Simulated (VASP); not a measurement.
Runs of VASP 6.6.1 on TePt3W. The structure is that of space group Pm-3m (No. 221), or close to it. The cells are those of the table. 

| task | cell | k mesh | cutoff (eV) | gap on the mesh (eV) | pressure (GPa) | relaxed volume (Å³/atom) |
| --- | --- | --- | --- | --- | --- | --- |
| single point | a = 4.877 Å, 5 atoms | 8 × 8 × 8 | 520 | none | 0.3 | - |
| relaxation of cell and atoms | relaxed from a = 4.490 Å, 5 atoms | 4 × 4 × 4 | 600 | - | 0.1 | 23.17 |
| relaxation of cell and atoms | relaxed from a = 4.869 Å, 5 atoms | 8 × 8 × 8 | 600 | - | 0.0 | (a) |
| single point | a = 4.869 Å, 5 atoms | 4 × 4 × 4 | 520 | none | 0.5 | - |

Alike in all rows: level PBE; potentials or basis VASP PAW PBE potentials, release 64 (Te, Pt, W_sv); no spin polarisation; smearing gaussian 0.1 eV.

**Question.** Fill in the values left out.

**Answer.** (a) 23.26.

Caveats: spin-orbit coupling is left out, which moves the levels of the heavy elements; the bands computed are all filled at some k points, so no gap is given (some runs); the volume moved by over 15 % at a fixed basis, so the end points are rough (some runs).

A k mesh can miss the band edges, and the runs leave out spin-orbit coupling on Pt, Te, W.

A gap of «none» marks levels without a gap at the run's occupations.

Wall time of the runs with 5 atoms in the input: PBE single point (2 runs), 34 to 98 s each; PBE cell relaxation (2 runs), 2.9 to 4.3 min each. They ran on one MPI rank of AMD EPYC 7R43 (Zen 3). Launch command: `mpirun -np 1 vasp_std > vasp.out`. This isn't a like-for-like benchmark. The hosts were shared, so the times are rough.

A closer look at the VASP input:

There is a warning in the output of one of the VASP runs behind these results (TePt3W, PBE, 4×4×4 mesh):

```
Your highest band is occupied at some k-points! Unless you are
performing a calculation for an insulator or semiconductor, without
unoccupied bands, you have included TOO FEW BANDS!! Please increase
the parameter NBANDS in file INCAR to ensure that the highest band
is unoccupied at all k-points. It is always recommended to include
a few unoccupied bands to accelerate the convergence of
molecular-dynamics runs (even for insulators or semiconductors),
since the presence of unoccupied bands improves wavefunction
prediction and helps to suppress 'band-crossings'.
```

With 30 bands the highest one wasn't always empty. A run without an empty band can't tell whether further states should be occupied, and if they should, its results are off.

So the calculation was run again with this line in the INCAR, all else as before:

```
NBANDS = 42
```

The warning no longer appears.

|  | first run | second run |
| --- | --- | --- |
| energy per atom, σ → 0 (eV) | -5.8292 | -5.8320 |
| relaxed volume per atom (Å³) | 23.17 | 23.16 |

With the change the energy per atom falls by 0.0028 eV. As far as this setting goes, the second run's values are the better ones. But the second run ends far from its input cell, whose plane waves it kept, so it should be relaxed again from there. The other settings and the input cell are as before, and weren't tested.

Both runs used VASP 6.6.1, the later one in a build with local bug fixes that don't change this comparison. The second took 214 s on one core of an Intel Xeon Platinum 8375C, on a shared host.
